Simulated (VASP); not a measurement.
# MoS2 in VASP: G0W0 quasiparticle levels with PBE

Aim: the G0W0 quasiparticle levels of MoS2 with PBE.

Program: VASP 6.6.1. These are calculated values, not measurements. Logs are shortened: lines on timing, memory, paths and dates and some standing lists are left out, and cuts for length are marked.

### Step 1. The cell of the first run

The cell holds a slab with vacuum, 3 atoms: a = 3.169 Å, b = 3.169 Å, c = 19.266 Å, α = 90.00°, β = 90.00°, γ = 120.00°.

### Step 2. G0W0 quasiparticle levels, PBE

Input file POSCAR:

```
MoS2
1.0
    3.1690000000      0.0000000000      0.0000000000
   -1.5845000000      2.7444345050      0.0000000000
    0.0000000000      0.0000000000     19.2661702360
S Mo
2 1
Direct
    0.3333333333      0.6666666667      0.4186170838
    0.3333333333      0.6666666667      0.5813829162
    0.6666666667      0.3333333333      0.5000000000
```

Input file INCAR.step1:

```
SYSTEM = MoS2
PREC = Accurate
ENCUT = 500
EDIFF = 1E-8
ISMEAR = 0
SIGMA = 0.01
LREAL = .False.
LASPH = .True.
NELM = 100
ALGO = Normal
LWAVE = .True.
LCHARG = .False.
GGA = PE
```

Input file INCAR.step2:

```
SYSTEM = MoS2
PREC = Accurate
ENCUT = 500
EDIFF = 1E-8
ISMEAR = 0
SIGMA = 0.01
LREAL = .False.
LASPH = .True.
NELM = 1
ALGO = Exact
LWAVE = .True.
LCHARG = .False.
GGA = PE
NBANDS = 113
LOPTICS = .True.
ISTART = 1
```

Input file INCAR.step3:

```
SYSTEM = MoS2
PREC = Accurate
ENCUT = 500
EDIFF = 1E-8
ISMEAR = 0
SIGMA = 0.01
LREAL = .False.
LASPH = .True.
ALGO = EVGW0
LWAVE = .False.
LCHARG = .False.
GGA = PE
NELMGW = 1
NBANDS = 113
ENCUTGW = 90.0
NOMEGA = 48
PRECFOCK = Fast
ISTART = 1
NBANDSGW = 21
```

Input file KPOINTS:

```
Automatic mesh
0
Gamma
  12 12 1
  0 0 0
```

Potentials or basis: VASP PAW PBE potentials, release 64 (S_GW, Mo_sv_GW).

The run is started by

```sh
$ cat potpaw_PBE.64/S_GW/POTCAR potpaw_PBE.64/Mo_sv_GW/POTCAR > POTCAR
$ cp INCAR.step1 INCAR
$ mpirun -np 1 vasp_std > vasp.out
$ cp INCAR.step2 INCAR
$ mpirun -np 1 vasp_std > vasp.out
$ cp INCAR.step3 INCAR
$ mpirun -np 1 vasp_std > vasp.out
```

OUTCAR:

```text
SYSTEM = MoS2
   PREC = Accurate
   ENCUT = 500
   EDIFF = 1E-8
   ISMEAR = 0
   LREAL = .False.
   LASPH = .True.
   GGA = PE
   NELMGW = 1
   ENCUTGW = 90.0
   PRECFOCK = Fast
   ISTART = 1

 ion  position               nearest neighbor table
   1  0.333  0.667  0.419-   3 2.41   3 2.41   3 2.41
   2  0.333  0.667  0.581-   3 2.41   3 2.41   3 2.41
   3  0.667  0.333  0.500-   1 2.41   2 2.41   1 2.41   2 2.41   1 2.41   2 2.41

  LATTYP: Found a hexagonal cell.
 ALAT       =     3.1690000000
 C/A-ratio  =     6.0795740726

  Lattice vectors:

 A1 = (   3.1690000000,   0.0000000000,   0.0000000000)
 A2 = (  -1.5845000000,   2.7444345050,   0.0000000000)
 A3 = (   0.0000000000,   0.0000000000,  19.2661702360)

Analysis of symmetry for initial positions (statically):
=====================================================================
 Subroutine PRICEL returns:
 Original cell was already a primitive cell.

 Routine SETGRP: Setting up the symmetry group for a
 hexagonal supercell.

 Subroutine GETGRP returns: Found 12 space group operations
 (whereof 12 operations were pure point group operations)
 out of a pool of 24 trial point group operations.

The static configuration has the point symmetry D_3h.

Analysis of symmetry for dynamics (positions and initial velocities):
=====================================================================
 Subroutine PRICEL returns:
 Original cell was already a primitive cell.

 Routine SETGRP: Setting up the symmetry group for a
 hexagonal supercell.

 Subroutine GETGRP returns: Found 12 space group operations
 (whereof 12 operations were pure point group operations)
 out of a pool of 24 trial point group operations.

The dynamic configuration has the point symmetry D_3h.

 Subroutine INISYM returns: Found 12 space group operations
 (whereof 12 operations are pure point group operations),
 and found     1 'primitive' translations

----------------------------------------------------------------------------------------

                                     Primitive cell

  volume of cell :     167.5601

  direct lattice vectors                    reciprocal lattice vectors
     3.169000000  0.000000000  0.000000000     0.315556958  0.182186895  0.000000000
    -1.584500000  2.744434505  0.000000000     0.000000000  0.364373789  0.000000000
     0.000000000  0.000000000 19.266170236     0.000000000  0.000000000  0.051904452

  length of vectors
     3.169000000  3.169000000 19.266170236     0.364373789  0.364373789  0.051904452

  position of ions in fractional coordinates (direct lattice)
     0.333333333  0.666666667  0.418617084
     0.333333333  0.666666667  0.581382916
     0.666666667  0.333333333  0.500000000

  ion indices of the primitive-cell ions
   primitive index   ion index
                 1           1
                 2           2
                 3           3

----------------------------------------------------------------------------------------

 KPOINTS: Automatic mesh

Automatic generation of k-mesh.
 Grid dimensions read from file:
 generate k-points for:   12   12    1

 Generating k-lattice:

  Cartesian coordinates                     Fractional coordinates (reciprocal lattice)
     0.026296413  0.015182241  0.000000000     0.083333333  0.000000000  0.000000000
     0.000000000  0.030364482  0.000000000     0.000000000  0.083333333  0.000000000
     0.000000000  0.000000000  0.051904452     0.000000000  0.000000000  1.000000000

  Length of vectors
     0.030364482  0.030364482  0.051904452

  Shift w.r.t. Gamma in fractional coordinates (k-lattice)
     0.000000000  0.000000000  0.000000000

 Subroutine IBZKPT returns following result:
 ===========================================

 Found     19 irreducible k-points:

 Following reciprocal coordinates:
            Coordinates               Weight
  0.000000  0.000000  0.000000      1.000000
  0.083333  0.000000  0.000000      6.000000
  0.166667  0.000000  0.000000      6.000000
  0.250000  0.000000  0.000000      6.000000
  0.333333 -0.000000  0.000000      6.000000
  0.416667 -0.000000  0.000000      6.000000
[... 11 lines left out ...]
  0.333333  0.250000  0.000000     12.000000
  0.333333  0.333333  0.000000      2.000000
   k-points           NKPTS =     19   k-points in BZ     NKDIM =    144   number of bands    NBANDS=    113
   number of dos      NEDOS =    301   number of ions     NIONS =      3
   total plane-waves  NPLWV =  82944
   dimension x,y,z NGX =    24 NGY =   24 NGZ =  144
   dimension x,y,z NGXF=    48 NGYF=   48 NGZF=  288
   ions per type =               2   1
   NGX,Y,Z   is equivalent  to a cutoff of  12.59, 12.59, 12.43 a.u.
   NGXF,Y,Z  is equivalent  to a cutoff of  25.18, 25.18, 24.85 a.u.
 SYSTEM =  MoS2
   PREC   = accura    normal or accurate (medium, high low for compatibility)
   ISTART =      1    job   : 0-new  1-cont  2-samecut
   ICHARG =      0    charge: 1-file 2-atom 10-const
   ISPIN  =      1    spin polarized calculation?
   LNONCOLLINEAR =      F non collinear calculations
   LSORBIT =      F    spin-orbit coupling
   LASPH  =      T    aspherical Exc in radial PAW
   ENCUT  =  500.0 eV  36.75 Ry    6.06 a.u.   5.78  5.78 35.13*2*pi/ulx,y,z
   NELM   =     60;   NELMIN=  2; NELMDL=  0     # of ELM steps
   EDIFF  = 0.1E-07   stopping-criterion for ELM
   LREAL  =      F    real-space projection
   EDIFFG = 0.1E-06   stopping-criterion for IOM
   NSW    =      0    number of steps for IOM
   IBRION =     -1    ionic relax: 0-MD 1-quasi-New 2-CG
   NFREE  =      0    steps in history (QN), initial steepest desc. (CG)
   ISIF   =      0    stress and relaxation
   ISYM   =      3    0-nonsym 1-usesym 2-fastsym
   POTIM  = 0.5000    time-step for ionic-motion
   TEBEG  =    0.0;   TEEND  =   0.0 temperature during run
   PSTRESS=    0.0 pullay stress
   NELECT =      26.0000    total number of electrons
   NUPDOWN=      -1.0000    fix difference up-down
   EMIN   =  10.00;   EMAX   =-10.00  energy-range for DOS
   EFERMI =   0.00;   METHOD = LEGACY
   ISMEAR =     0;   SIGMA  =   0.01  broadening in eV -4-tet -1-fermi 0-gaus
   EFERMI_NEDOS =   21; number of points for ismear=-14 and -15
   IALGO  =     38    algorithm
   IMIX   =      4    mixing-type and parameters
     AMIX     =   0.40;   BMIX     =  1.00
     AMIX_MAG =   1.60;   BMIX_MAG =  1.00
  volume/ion in A,a.u.               =      55.85       376.92
  Fermi-wavevector in a.u.,A,eV,Ry     =   0.879716  1.662422 10.529550  0.773900
  Thomas-Fermi vector in A             =   1.999978
   LORBIT       =      0    0 simple, 1 ext, 2 COOP (PROOUT), +10 PAW based schemes
   GGA     = PE    functional components
   LHFCALC =     T    Hartree Fock is set to
   PRECFOCK=fast      Normal, Fast or Accurate (Low or Medium for compatibility)
   ENCUT4O =  -1.0   cutoff for four orbital integrals eV
   NKREDX  =     1    reduce k-point grid by
   NKREDY  =     1    reduce k-point grid by
   NKREDZ  =     1    reduce k-point grid by
   AEXX    =    1.0000 exact exchange contribution
   HFSCREEN=    0.0000 screening length (either q_TF or 0.3 A-1)
   HFSCREENC=   0.0000 screening length for correlation (either q_TF or 0.3 A-1)
   ENCUTFOCK=  -1.0 apply spherical cutoff to Coloumb kernel
   IVDW    =     0    specifies the selected vdW correction
   LEPSILON=     F    determine dielectric tensor
   LRPA    =     F    only Hartree local field effects (RPA)
   LRPAFORCE           =     F    calculate RPA forces
   ENCUTGW             =  90.0    cutoff for response function in eV
   ENCUTGWSOFT         =  72.0    soft cutoff for Coulomb kernel in GW response function in eV
   ENCUTLF             =  -1.0    cutoff for local field effects
   NELMGW              =     1    number of iterations in solving QP/BSE equation
   NELMHF              =     1    number of iterations in the inner HF iteration
   NKREDLFX            =     1    NKREDLFY  =   1   NKREDLFZ  =   1
 non-spin polarized calculation
 Gauss-broadening in eV      SIGMA  =   0.01
  energy-cutoff  :      500.00
  volume of cell :      167.56
 maximum number of plane-waves:      4284
 NGX is ok and might be reduce to    24
  NGX = 14; NGY = 14; NGZ = 90
   NGX = 11   NGY = 11   NGZ = 71
 maximum number of plane-waves:       347
 NGX is ok and might be reduce to    10

 QP shifts <psi_nk| G(iteration)W_0 |psi_nk>: iteration 1
 for sc-GW calculations column KS-energies equals QP-energies in previous step
 and V_xc(KS)=  KS-energies - (<T + V_ion + V_H > + <T+V_H+V_ion>^1  + <V_x>^1)

 k-point   1 :       0.0000    0.0000    0.0000
  band No.  KS-energies  QP-energies   sigma(KS)   V_xc(KS)     V^pw_x(r,r')   Z            occupation Imag(sigma)

      1     -62.7276     -64.1032     -25.6754     -23.4081     -39.1960       0.6067       2.0000       2.3095
      2     -36.8701     -37.4140     -23.1251     -22.2810     -32.6648       0.6443       2.0000       1.7187
      3     -36.6470     -37.1597     -23.3141     -22.5163     -32.6245       0.6427       2.0000       1.4267
      4     -36.6470     -37.1597     -23.3141     -22.5163     -32.6245       0.6427       2.0000       1.4267
      5     -15.9744     -16.2519     -13.9230     -13.5143     -21.6956       0.6788       2.0000       1.8773
      6     -14.6809     -15.0216     -14.2793     -13.7803     -21.4881       0.6826       2.0000       1.6594
[... 13 lines left out ...]
     20       4.3548       4.8738      -6.4956      -7.1081      -3.8579       0.8474       0.0000      -0.2465
     21       4.7551       5.0430      -4.5599      -4.8900      -2.5231       0.8719       0.0000      -0.2075

 k-point   2 :       0.0833    0.0000    0.0000
  band No.  KS-energies  QP-energies   sigma(KS)   V_xc(KS)     V^pw_x(r,r')   Z            occupation Imag(sigma)

      1     -62.7250     -64.1031     -25.6770     -23.4102     -39.1957       0.6080       2.0000       2.3102
      2     -36.8649     -37.4102     -23.1318     -22.2867     -32.6657       0.6453       2.0000       1.7108
      3     -36.6736     -37.1835     -23.2857     -22.4911     -32.6249       0.6417       2.0000       1.4515
      4     -36.6530     -37.1651     -23.3082     -22.5111     -32.6251       0.6425       2.0000       1.4315
      5     -15.8706     -16.1512     -13.9627     -13.5499     -21.6867       0.6799       2.0000       1.8502
      6     -14.6376     -14.9749     -14.2963     -13.8028     -21.4937       0.6835       2.0000       1.6502
[... 13 lines left out ...]
     20       4.6513       4.7594      -3.7354      -3.8571      -1.9804       0.8885       0.0000      -0.1960
     21       5.0635       5.8440      -7.9140      -8.8623      -4.7599       0.8230       0.0000      -0.3011
[... 383 lines left out ...]
      5     -13.8775     -14.1514     -14.8427     -14.4451     -21.7213       0.6889       2.0000       1.4148
      6     -13.7882     -14.0392     -14.7205     -14.3555     -21.7108       0.6876       2.0000       1.4780
[... 13 lines left out ...]
     20       7.4206       8.1608      -6.8471      -7.7570      -3.3919       0.8135       0.0000      -0.4547
     21       8.0338       8.8479      -6.7095      -7.6920      -3.4115       0.8286       0.0000      -0.5032

 k-point  19 :       0.3333    0.3333    0.0000
  band No.  KS-energies  QP-energies   sigma(KS)   V_xc(KS)     V^pw_x(r,r')   Z            occupation Imag(sigma)

      1     -62.6831     -64.0797     -25.7053     -23.4435     -39.1913       0.6175       2.0000       2.3181
      2     -36.9375     -37.4265     -23.0107     -22.2503     -32.5996       0.6430       2.0000       1.6855
      3     -36.8938     -37.3850     -23.0606     -22.2929     -32.6671       0.6398       2.0000       1.6451
      4     -36.7821     -37.3389     -23.2369     -22.3797     -32.6770       0.6496       2.0000       1.5877
      5     -13.7977     -14.0688     -14.8853     -14.4920     -21.7316       0.6892       2.0000       1.3990
      6     -13.7462     -13.9932     -14.7461     -14.3870     -21.7263       0.6878       2.0000       1.4692
[... 13 lines left out ...]
     20       7.7225       8.4967      -6.9731      -7.9303      -3.3637       0.8087       0.0000      -0.4708
     21       8.5702       9.6804      -8.4580      -9.8292      -4.5996       0.8097       0.0000      -0.6196
```

Wall time 4.4 h (1 thread of Intel Xeon 8259CL, shared host); peak memory 6.7 GiB.

What came out:

```yaml
Quasiparticle_gap: 2.66 eV
Least_direct_quasiparticle_gap: 2.66 eV
Band_gap_of_the_starting_levels_on_the_mesh: 1.73 eV
Least_direct_gap_of_the_starting_levels_on_the_mesh: 1.73 eV
```

Caveat: screening cutoff and mesh are small and nothing is extrapolated, so the quasiparticle values aren't converged; there is no dipole correction, which matters where the two faces differ.

Follow-up:

The output of the VASP run above holds a warning:

```
Automatic setting of frequency mesh for GW failed. Frequency mesh
properly not suitable for determining QP energies. Consider
increasing number of kpoints.
```

The frequency grid, with NOMEGA = 48 and OMEGAMAX left to VASP, is too coarse for a Kohn–Sham gap of 1.73 eV. By default VASP stretches the grid to reach the deepest valence level, and Mo_sv_GW holds deep semicore states, so few points are left for the transitions near the gap. The warning speaks of k-points, but it appears when OMEGAMAX/NOMEGA is more than about half the Kohn–Sham gap, and a denser frequency grid ends it on the same k mesh.

So the calculation was run again with these lines in the INCAR, all else as before:

```
NOMEGA = 96
OMEGAMAX = 30
```

The warning no longer appears. A third run, with NOMEGA = 192, tests whether that is enough.

|  | first run | second run | third run |
| --- | --- | --- | --- |
| quasiparticle gap (eV) | 2.66 | 2.50 | 2.50 |

The coarse grid made the gap 0.16 eV wider than the second run's. Refining further doesn't move it, so about 2.50 eV is the value to keep from these settings. The k mesh, the bands and the response cutoff are unchanged, so this says nothing about their convergence.

All runs used VASP 6.6.1, the later ones in a build with local bug fixes that don't change this comparison. The second took 97 min on one core of an Intel Xeon 6975P-C, on a shared host.
